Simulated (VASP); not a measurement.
# CdSe in VASP: notebook

Runs on CdSe. Level: PBEsol. Tasks: work function.

Program: VASP 6.6.1. These are calculated values, not measurements. Logs are shortened: lines on timing, memory, paths and dates and some standing lists are left out, and cuts for length are marked.

### 1 The slab as given

The cell holds a slab with vacuum, 16 atoms: a = 4.300 Å, b = 7.020 Å, c = 28.413 Å, α = 90.00°, β = 90.00°, γ = 90.00°.

### 2 Work function, PBEsol

Contents of INCAR:

```
SYSTEM = CdSe
PREC = Accurate
ENCUT = 520
EDIFF = 1E-6
ISMEAR = 0
SIGMA = 0.05
LREAL = .False.
LASPH = .True.
NELM = 80
ALGO = Normal
ISIF = 2
LWAVE = .False.
LCHARG = .True.
LDIPOL = .True.
IDIPOL = 3
DIPOL = 0.5 0.5 0.500
GGA = PS
LVHAR = .True.
LVACPOTAV = .True.
KPAR = 8
```

Contents of KPOINTS:

```
Automatic mesh
0
Gamma
  6 4 1
  0 0 0
```

Contents of POSCAR:

```
CdSe
1.0
    4.3000000000      0.0000000000      0.0000000000
    0.0000000000      7.0200000000      0.0000000000
    0.0000000000      0.0000000000     28.4130307880
Cd Se
8 8
Direct
    0.0000000001      0.0000000000      0.2815609521
    0.5000000000      0.5000000000      0.3252487617
    0.5000000001      0.0000000000      0.4126243808
    1.0000000000      0.5000000000      0.4563121904
    0.0000000001      0.0000000000      0.5436878096
    0.5000000000      0.5000000000      0.5873756192
    0.5000000001      0.0000000000      0.6747512383
    1.0000000000      0.5000000000      0.7184390479
    0.0000000001      0.3850000000      0.2815609521
    0.5000000000      0.8850000000      0.3252487617
    0.5000000001      0.3850000000      0.4126243808
    1.0000000000      0.8850000000      0.4563121904
    0.0000000001      0.3850000000      0.5436878096
    0.5000000000      0.8850000000      0.5873756192
    0.5000000001      0.3850000000      0.6747512383
    1.0000000000      0.8850000000      0.7184390479
```

Potentials or basis: VASP PAW PBE potentials, release 64 (Cd, Se).

Command:

```sh
> cat potpaw_PBE.64/Cd/POTCAR potpaw_PBE.64/Se/POTCAR > POTCAR
> mpirun -np 8 vasp_std > vasp.out
```

OUTCAR:

```text
SYSTEM = CdSe
   PREC = Accurate
   ENCUT = 520
   EDIFF = 1E-6
   ISMEAR = 0
   LREAL = .False.
   LASPH = .True.
   NELM = 80
   ISIF = 2
   GGA = PS

 ion  position               nearest neighbor table
   1  0.000  0.000  0.282-  10 2.61  10 2.61   9 2.70
   2  0.500  0.500  0.325-  11 2.61   9 2.61   9 2.61  10 2.70
   3  0.500  0.000  0.413-  10 2.61  12 2.61  12 2.61  11 2.70
   4  0.000  0.500  0.456-  11 2.61  11 2.61  13 2.61  12 2.70
   5  0.000  0.000  0.544-  14 2.61  14 2.61  12 2.61  13 2.70
   6  0.500  0.500  0.587-  15 2.61  13 2.61  13 2.61  14 2.70
   7  0.500  0.000  0.675-  14 2.61  16 2.61  16 2.61  15 2.70
   8  0.000  0.500  0.718-  15 2.61  15 2.61  16 2.70
   9  0.000  0.385  0.282-   2 2.61   2 2.61   1 2.70
  10  0.500  0.885  0.325-   3 2.61   1 2.61   1 2.61   2 2.70
  11  0.500  0.385  0.413-   2 2.61   4 2.61   4 2.61   3 2.70
  12  0.000  0.885  0.456-   3 2.61   3 2.61   5 2.61   4 2.70
  13  0.000  0.385  0.544-   6 2.61   6 2.61   4 2.61   5 2.70
  14  0.500  0.885  0.587-   7 2.61   5 2.61   5 2.61   6 2.70
  15  0.500  0.385  0.675-   6 2.61   8 2.61   8 2.61   7 2.70
  16  0.000  0.885  0.718-   7 2.61   7 2.61   8 2.70

  LATTYP: Found a simple orthorhombic cell.
 ALAT       =     4.3000000000
 B/A-ratio  =     1.6325581395
 C/A-ratio  =     6.6076815786

  Lattice vectors:

 A1 = (   4.3000000000,   0.0000000000,   0.0000000000)
 A2 = (   0.0000000000,   7.0200000000,   0.0000000000)
 A3 = (   0.0000000000,   0.0000000000,  28.4130307880)

Analysis of symmetry for initial positions (statically):
=====================================================================
 Subroutine PRICEL returns:
 Original cell was already a primitive cell.

 Routine SETGRP: Setting up the symmetry group for a
 simple orthorhombic supercell.

 Subroutine GETGRP returns: Found  4 space group operations
 (whereof  2 operations were pure point group operations)
 out of a pool of  8 trial point group operations.

The static configuration has the point symmetry C_1h.
 The point group associated with its full space group is C_2v.

Analysis of symmetry for dynamics (positions and initial velocities):
=====================================================================
 Subroutine PRICEL returns:
 Original cell was already a primitive cell.

 Routine SETGRP: Setting up the symmetry group for a
 simple orthorhombic supercell.

 Subroutine GETGRP returns: Found  4 space group operations
 (whereof  2 operations were pure point group operations)
 out of a pool of  8 trial point group operations.

The dynamic configuration has the point symmetry C_1h.
 The point group associated with its full space group is C_2v.

 Subroutine INISYM returns: Found  4 space group operations
 (whereof  2 operations are pure point group operations),
 and found     1 'primitive' translations

----------------------------------------------------------------------------------------

                                     Primitive cell

  volume of cell :     857.6757

  direct lattice vectors                    reciprocal lattice vectors
     4.300000000  0.000000000  0.000000000     0.232558140  0.000000000  0.000000000
     0.000000000  7.020000000  0.000000000     0.000000000  0.142450142  0.000000000
     0.000000000  0.000000000 28.413030788     0.000000000  0.000000000  0.035195119

  length of vectors
     4.300000000  7.020000000 28.413030788     0.232558140  0.142450142  0.035195119

  position of ions in fractional coordinates (direct lattice)
     0.000000000  0.000000000  0.281560952
     0.500000000  0.500000000  0.325248762
     0.500000000  0.000000000  0.412624381
     0.000000000  0.500000000  0.456312190
     0.000000000  0.000000000  0.543687810
     0.500000000  0.500000000  0.587375619
[... 8 lines left out ...]
     0.500000000  0.385000000  0.674751238
     0.000000000  0.885000000  0.718439048

  ion indices of the primitive-cell ions
   primitive index   ion index
                 1           1
                 2           2
                 3           3
                 4           4
                 5           5
                 6           6
[... 8 lines left out ...]
                15          15
                16          16

----------------------------------------------------------------------------------------

 KPOINTS: Automatic mesh

Automatic generation of k-mesh.
 Grid dimensions read from file:
 generate k-points for:    6    4    1

 Generating k-lattice:

  Cartesian coordinates                     Fractional coordinates (reciprocal lattice)
     0.038759690  0.000000000  0.000000000     0.166666667  0.000000000  0.000000000
     0.000000000  0.035612536  0.000000000     0.000000000  0.250000000  0.000000000
     0.000000000  0.000000000  0.035195119     0.000000000  0.000000000  1.000000000

  Length of vectors
     0.038759690  0.035612536  0.035195119

  Shift w.r.t. Gamma in fractional coordinates (k-lattice)
     0.000000000  0.000000000  0.000000000

 Subroutine IBZKPT returns following result:
 ===========================================

 Found     12 irreducible k-points:

 Following reciprocal coordinates:
            Coordinates               Weight
  0.000000  0.000000  0.000000      1.000000
  0.166667  0.000000  0.000000      2.000000
  0.333333  0.000000  0.000000      2.000000
  0.500000  0.000000  0.000000      1.000000
  0.000000  0.250000  0.000000      2.000000
  0.166667  0.250000  0.000000      4.000000
  0.333333  0.250000  0.000000      4.000000
  0.500000  0.250000  0.000000      2.000000
  0.000000  0.500000  0.000000      1.000000
  0.166667  0.500000  0.000000      2.000000
  0.333333  0.500000  0.000000      2.000000
  0.500000  0.500000  0.000000      1.000000
   k-points           NKPTS =     12   k-points in BZ     NKDIM =     12   number of bands    NBANDS=     86
   number of dos      NEDOS =    301   number of ions     NIONS =     16
   total plane-waves  NPLWV = 373248
   dimension x,y,z NGX =    32 NGY =   54 NGZ =  216
   dimension x,y,z NGXF=    64 NGYF=  108 NGZF=  432
   ions per type =               8   8
   NGX,Y,Z   is equivalent  to a cutoff of  12.37, 12.79, 12.64 a.u.
   NGXF,Y,Z  is equivalent  to a cutoff of  24.74, 25.58, 25.28 a.u.
 SYSTEM =  CdSe
   PREC   = accura    normal or accurate (medium, high low for compatibility)
   ISTART =      0    job   : 0-new  1-cont  2-samecut
   ICHARG =      2    charge: 1-file 2-atom 10-const
   ISPIN  =      1    spin polarized calculation?
   LNONCOLLINEAR =      F non collinear calculations
   LSORBIT =      F    spin-orbit coupling
   LASPH  =      T    aspherical Exc in radial PAW
   ENCUT  =  520.0 eV  38.22 Ry    6.18 a.u.   8.00 13.05 52.83*2*pi/ulx,y,z
   NELM   =     80;   NELMIN=  2; NELMDL= -5     # of ELM steps
   EDIFF  = 0.1E-05   stopping-criterion for ELM
   LREAL  =      F    real-space projection
   EDIFFG = 0.1E-04   stopping-criterion for IOM
   NSW    =      0    number of steps for IOM
   IBRION =     -1    ionic relax: 0-MD 1-quasi-New 2-CG
   NFREE  =      0    steps in history (QN), initial steepest desc. (CG)
   ISIF   =      2    stress and relaxation
   ISYM   =      2    0-nonsym 1-usesym 2-fastsym
   POTIM  = 0.5000    time-step for ionic-motion
   TEBEG  =    0.0;   TEEND  =   0.0 temperature during run
   PSTRESS=    0.0 pullay stress
   NELECT =     144.0000    total number of electrons
   NUPDOWN=      -1.0000    fix difference up-down
   EMIN   =  10.00;   EMAX   =-10.00  energy-range for DOS
   EFERMI =   0.00;   METHOD = LEGACY
   ISMEAR =     0;   SIGMA  =   0.05  broadening in eV -4-tet -1-fermi 0-gaus
   EFERMI_NEDOS =   21; number of points for ismear=-14 and -15
   IALGO  =     38    algorithm
   IMIX   =      4    mixing-type and parameters
     AMIX     =   0.40;   BMIX     =  1.00
     AMIX_MAG =   1.60;   BMIX_MAG =  1.00
  volume/ion in A,a.u.               =      53.60       361.74
  Fermi-wavevector in a.u.,A,eV,Ry     =   0.903139  1.706685 11.097730  0.815660
  Thomas-Fermi vector in A             =   2.026428
   LORBIT       =      0    0 simple, 1 ext, 2 COOP (PROOUT), +10 PAW based schemes
   GGA     = PS    functional components
   LHFCALC =     F    Hartree Fock is set to
   AEXX    =    0.0000 exact exchange contribution
   IVDW    =     0    specifies the selected vdW correction
   LEPSILON=     F    determine dielectric tensor
   LRPA    =     F    only Hartree local field effects (RPA)
 non-spin polarized calculation
 Gauss-broadening in eV      SIGMA  =   0.05
  energy-cutoff  :      520.00
  volume of cell :      857.68
 maximum number of plane-waves:     23158
 NGX is ok and might be reduce to    32
   NGX = 15   NGY = 27   NGZ =105

 dipolmoment           0.000000      0.000000      0.000000 electrons x Angstroem

 number of electron     143.9999969 magnetization

 dipolmoment           0.000000      0.000000     -0.000000 electrons x Angstroem

 Free energy of the ion-electron system (eV)
  ---------------------------------------------------
  entropy T*S    EENTRO =        -0.00000000
  ext. energy  EPLUGINS =         0.00000000
  ---------------------------------------------------
  free energy    TOTEN  =       -47.13383027 eV

  energy without entropy =      -47.13383027  energy(sigma->0) =      -47.13383027

 E-fermi :  -1.6546     XC(G=0):  -5.1845

 val. band max:       -1.9090970518   @ k =   0.0000   0.0000   0.0000
 cond. band min:      -1.4272452759   @ k =   0.0000   0.0000   0.0000
 fundamental gap:      0.4818517759
 Fermi energy:        -1.6546278354

 k-point     1 :       0.0000    0.0000    0.0000
  band No.  band energies     occupation
      1     -14.7100      2.00000
      2     -14.6773      2.00000
      3     -14.5157      2.00000
      4     -14.3453      2.00000
      5     -14.2187      2.00000
      6     -14.1423      2.00000
[... 1033 lines left out ...]
     83       2.7911      0.00000
     84       2.7911      0.00000
 [bands above 84 left out]

------------------------ aborting loop because EDIFF is reached ----------------------------------------

  FORCE on cell =-STRESS in cart. coord.  units (eV):
  Direction    XX          YY          ZZ          XY          YZ          ZX
  --------------------------------------------------------------------------------------
  -------------------------------------------------------------------------------------
  Total        1.4777433     -6.2310666      2.7114251      0.0000000      0.0000000      0.0000000
  in kB        2.7604918    -11.6399160      5.0650654      0.0000000      0.0000000      0.0000000
  external PRESSURE =      -1.2714529 kB  Pullay stress =       0.0000000 kB

 VOLUME and BASIS-vectors are now :
 -----------------------------------------------------------------------------
  energy-cutoff  :      520.00
  volume of cell :      857.68
      direct lattice vectors                 reciprocal lattice vectors
     4.300000000  0.000000000  0.000000000     0.232558140  0.000000000  0.000000000
     0.000000000  7.020000000  0.000000000     0.000000000  0.142450142  0.000000000
     0.000000000  0.000000000 28.413030788     0.000000000  0.000000000  0.035195119

 POSITION                                       TOTAL-FORCE (eV/Angst)
 -----------------------------------------------------------------------------------
      0.00000      0.00000      8.00000         0.000000      1.060568      0.773422
      2.15000      3.51000      9.24130         0.000000     -0.210370     -0.225092
      2.15000      0.00000     11.72391         0.000000      0.452161      0.198619
      0.00000      3.51000     12.96521         0.000000      0.208557     -0.100899
      0.00000      0.00000     15.44782         0.000000      0.208557      0.100899
      2.15000      3.51000     16.68912         0.000000      0.452161     -0.198619
[... 8 lines left out ...]
      2.15000      2.70270     19.17173         0.000000     -0.543067      0.616453
      0.00000      6.21270     20.41303         0.000000     -0.419233      0.440607
 -----------------------------------------------------------------------------------
    total drift:                               -0.000001      0.000210     -0.000025

  FREE ENERGIE OF THE ION-ELECTRON SYSTEM (eV)
  ---------------------------------------------------
  free  energy   TOTEN  =       -47.1338302683 eV

  energy  without entropy=      -47.1338302683  energy(sigma->0) =      -47.13383027

 vacuum level on the upper side and lower side of the slab         3.117         3.117
```

It took 7.4 min on 8 MPI ranks of Intel Xeon Platinum 8488C (Sapphire Rapids), shared host; peak memory 1.1 GiB.

What came out:

```yaml
Free_energy: -47.1338 eV
Largest_force: 1.313 eV/Å
Band_gap_on_the_k_mesh: 0.48 eV, direct
Ionisation_potential_of_the_upper_face: 5.03 eV
```

Forces on the atoms (eV/Å):
```
Cd   0.000  1.061  0.773
Cd   0.000 -0.210 -0.225
Cd   0.000  0.452  0.199
Cd   0.000  0.209 -0.101
Cd   0.000  0.209  0.101
Cd   0.000  0.452 -0.199
Cd   0.000 -0.210  0.225
Cd   0.000  1.061 -0.773
Se   0.000 -0.419 -0.441
Se   0.000 -0.543 -0.616
Se   0.000 -0.264  0.235
Se   0.000 -0.284 -0.163
Se   0.000 -0.284  0.163
Se   0.000 -0.264 -0.235
Se   0.000 -0.543  0.616
Se   0.000 -0.419  0.441
```

Caveat: the PAW data sets were made with another functional, which shifts forces and pressure a little. A hybrid or GW would open this gap; PBEsol tends to underestimate it.

### 3 Work function, PBEsol

This run uses another cell than the first one, of 32.85 Å³/atom, 0.613 times its volume.

INCAR is that of step 2.

KPOINTS is that of step 2.

Contents of POSCAR:

```
CdSe
1.0
    4.3000000000      0.0000000000      0.0000000000
    0.0000000000      7.0200000000      0.0000000000
    0.0000000000      0.0000000000     17.4130307866
Cd Se
8 8
Direct
    0.0000000001      0.0000000000      0.1435706415
    0.5000000000      0.5000000000      0.2148565132
    0.5000000001      0.0000000000      0.3574282565
    1.0000000000      0.5000000000      0.4287141283
    0.0000000001      0.0000000000      0.5712858717
    0.5000000000      0.5000000000      0.6425717435
    0.5000000001      0.0000000000      0.7851434868
    1.0000000000      0.5000000000      0.8564293585
    0.0000000001      0.3850000000      0.1435706415
    0.5000000000      0.8850000000      0.2148565132
    0.5000000001      0.3850000000      0.3574282565
    1.0000000000      0.8850000000      0.4287141283
    0.0000000001      0.3850000000      0.5712858717
    0.5000000000      0.8850000000      0.6425717435
    0.5000000001      0.3850000000      0.7851434868
    1.0000000000      0.8850000000      0.8564293585
```

Potentials or basis: VASP PAW PBE potentials, release 64 (Cd, Se).

Command:

```sh
> cat potpaw_PBE.64/Cd/POTCAR potpaw_PBE.64/Se/POTCAR > POTCAR
> mpirun -np 8 vasp_std > vasp.out
```

OUTCAR:

```text
SYSTEM = CdSe
   PREC = Accurate
   ENCUT = 520
   EDIFF = 1E-6
   ISMEAR = 0
   LREAL = .False.
   LASPH = .True.
   NELM = 80
   ISIF = 2
   GGA = PS

 ion  position               nearest neighbor table
   1  0.000  0.000  0.144-  10 2.61  10 2.61   9 2.70
   2  0.500  0.500  0.215-  11 2.61   9 2.61   9 2.61  10 2.70
   3  0.500  0.000  0.357-  10 2.61  12 2.61  12 2.61  11 2.70
   4  0.000  0.500  0.429-  13 2.61  11 2.61  11 2.61  12 2.70
   5  0.000  0.000  0.571-  12 2.61  14 2.61  14 2.61  13 2.70
   6  0.500  0.500  0.643-  15 2.61  13 2.61  13 2.61  14 2.70
   7  0.500  0.000  0.785-  14 2.61  16 2.61  16 2.61  15 2.70
   8  0.000  0.500  0.856-  15 2.61  15 2.61  16 2.70
   9  0.000  0.385  0.144-   2 2.61   2 2.61   1 2.70
  10  0.500  0.885  0.215-   3 2.61   1 2.61   1 2.61   2 2.70
  11  0.500  0.385  0.357-   2 2.61   4 2.61   4 2.61   3 2.70
  12  0.000  0.885  0.429-   5 2.61   3 2.61   3 2.61   4 2.70
  13  0.000  0.385  0.571-   4 2.61   6 2.61   6 2.61   5 2.70
  14  0.500  0.885  0.643-   7 2.61   5 2.61   5 2.61   6 2.70
  15  0.500  0.385  0.785-   6 2.61   8 2.61   8 2.61   7 2.70
  16  0.000  0.885  0.856-   7 2.61   7 2.61   8 2.70

  LATTYP: Found a simple orthorhombic cell.
 ALAT       =     4.3000000000
[... 216 lines left out ...]
      2     -12.7022      2.00000
      3     -12.5479      2.00000
      4     -12.3800      2.00000
      5     -12.2594      2.00000
      6     -12.1825      2.00000
[... 1033 lines left out ...]
     83       4.7373      0.00000
     84       4.7373      0.00000
 [bands above 84 left out]

------------------------ aborting loop because EDIFF is reached ----------------------------------------

  FORCE on cell =-STRESS in cart. coord.  units (eV):
  Direction    XX          YY          ZZ          XY          YZ          ZX
  --------------------------------------------------------------------------------------
  -------------------------------------------------------------------------------------
  Total        1.4955124     -5.9558533      2.0466410      0.0000000      0.0000000      0.0000000
  in kB        4.5584865    -18.1540966      6.2383870      0.0000000      0.0000000      0.0000000
  external PRESSURE =      -2.4524077 kB  Pullay stress =       0.0000000 kB

 VOLUME and BASIS-vectors are now :
 -----------------------------------------------------------------------------
  energy-cutoff  :      520.00
  volume of cell :      525.63
      direct lattice vectors                 reciprocal lattice vectors
     4.300000000  0.000000000  0.000000000     0.232558140  0.000000000  0.000000000
     0.000000000  7.020000000  0.000000000     0.000000000  0.142450142  0.000000000
     0.000000000  0.000000000 17.413030787     0.000000000  0.000000000  0.057428257

 POSITION                                       TOTAL-FORCE (eV/Angst)
 -----------------------------------------------------------------------------------
      0.00000      0.00000      2.50000         0.000000      1.019117      0.677183
      2.15000      3.51000      3.74130         0.000000     -0.183169     -0.213970
      2.15000      0.00000      6.22391         0.000000      0.445912      0.189690
      0.00000      3.51000      7.46521         0.000000      0.213150     -0.092719
      0.00000      0.00000      9.94782         0.000000      0.213150      0.092719
      2.15000      3.51000     11.18912         0.000000      0.445912     -0.189690
[... 8 lines left out ...]
      2.15000      2.70270     13.67173         0.000000     -0.532276      0.601986
      0.00000      6.21270     14.91303         0.000000     -0.411844      0.485193
 -----------------------------------------------------------------------------------
    total drift:                               -0.000001      0.001568     -0.000026

  FREE ENERGIE OF THE ION-ELECTRON SYSTEM (eV)
  ---------------------------------------------------
  free  energy   TOTEN  =       -47.2274978639 eV

  energy  without entropy=      -47.2274978628  energy(sigma->0) =      -47.22749786
```

It took 3.4 min on 8 MPI ranks of Intel Xeon Platinum 8488C (Sapphire Rapids), shared host; peak memory 0.74 GiB.

What came out:

| Quantity | Value |
| --- | --- |
| Free energy | -47.2275 eV |
| Largest force | 1.224 eV/Å |
| Band gap on the k mesh | 0.38 eV, direct |

Forces on the atoms (eV/Å):
```
Cd   0.000  1.019  0.677
Cd   0.000 -0.183 -0.214
Cd   0.000  0.446  0.190
Cd   0.000  0.213 -0.093
Cd   0.000  0.213  0.093
Cd   0.000  0.446 -0.190
Cd   0.000 -0.183  0.214
Cd   0.000  1.019 -0.677
Se   0.000 -0.412 -0.485
Se   0.000 -0.532 -0.602
Se   0.000 -0.266  0.222
Se   0.000 -0.285 -0.155
Se   0.000 -0.285  0.155
Se   0.000 -0.266 -0.222
Se   0.000 -0.532  0.602
Se   0.000 -0.412  0.485
```

Levels at points of the mesh, in eV from the valence-band top:
```csv
k point,band 69,band 70,band 71,band 72,band 73,band 74,band 75,band 76
"(0.00, 0.00, 0.00)",-0.17,-0.13,-0.11,0.00,0.38,1.14,2.09,2.45
"(0.50, 0.00, 0.00)",-1.31,-1.05,-0.57,-0.45,1.81,1.92,3.27,3.29
"(0.00, 0.50, 0.00)",-0.28,-0.28,-0.27,-0.27,1.61,1.61,2.83,2.83
"(0.50, 0.50, 0.00)",-1.17,-1.17,-0.52,-0.52,1.95,1.95,2.96,2.96
```

Caveat: the PAW data sets were made with another functional, which shifts forces and pressure a little.

[end of part 1 of 2]

Refining the calculation:

The output of one of the VASP runs behind these results (CdSe, PBEsol, 6×4×1 mesh) holds a warning:

```
The minimum charge density times volume of the cell along the axis
of the dipole correction is larger 1E-1, which could mean that your
workfunction is not accurate as there is no field free region in
your cell. Please consider either increasing the size of your cell
along the dipole correction (vacuum dimension) or perhaps
increasing the precision of your calculation.
```

The vacuum is too thin. The density hasn't died away where the dipole correction puts its step in the potential, so the correction isn't reliable.

The run was repeated with 8 Å more vacuum around the slab, and nothing else changed.

The warning no longer appears.

|  | first run | second run |
| --- | --- | --- |
| gap on the k mesh (eV) | 0.38 | 0.48 |
| energy per atom, σ → 0 (eV) | -2.9517 | -2.9458 |
| largest force on an atom (eV/Å) | 1.224 | 1.312 |

With the change the largest force rises by 0.088 eV/Å and the energy per atom rises by 0.0059 eV. As far as this setting goes, the second run's values are the better ones. The other settings are as before, and weren't tested. A separate warning, that VASP found no points to average the vacuum level over, does appear in the second run's output, so the level should be checked against the potential. The second run is a new one, and none of those above.

Both runs used VASP 6.6.1, the later one in a build with local bug fixes that don't change this comparison. The second took 33 min on one core of an Intel Xeon Platinum 8375C, on a shared host.
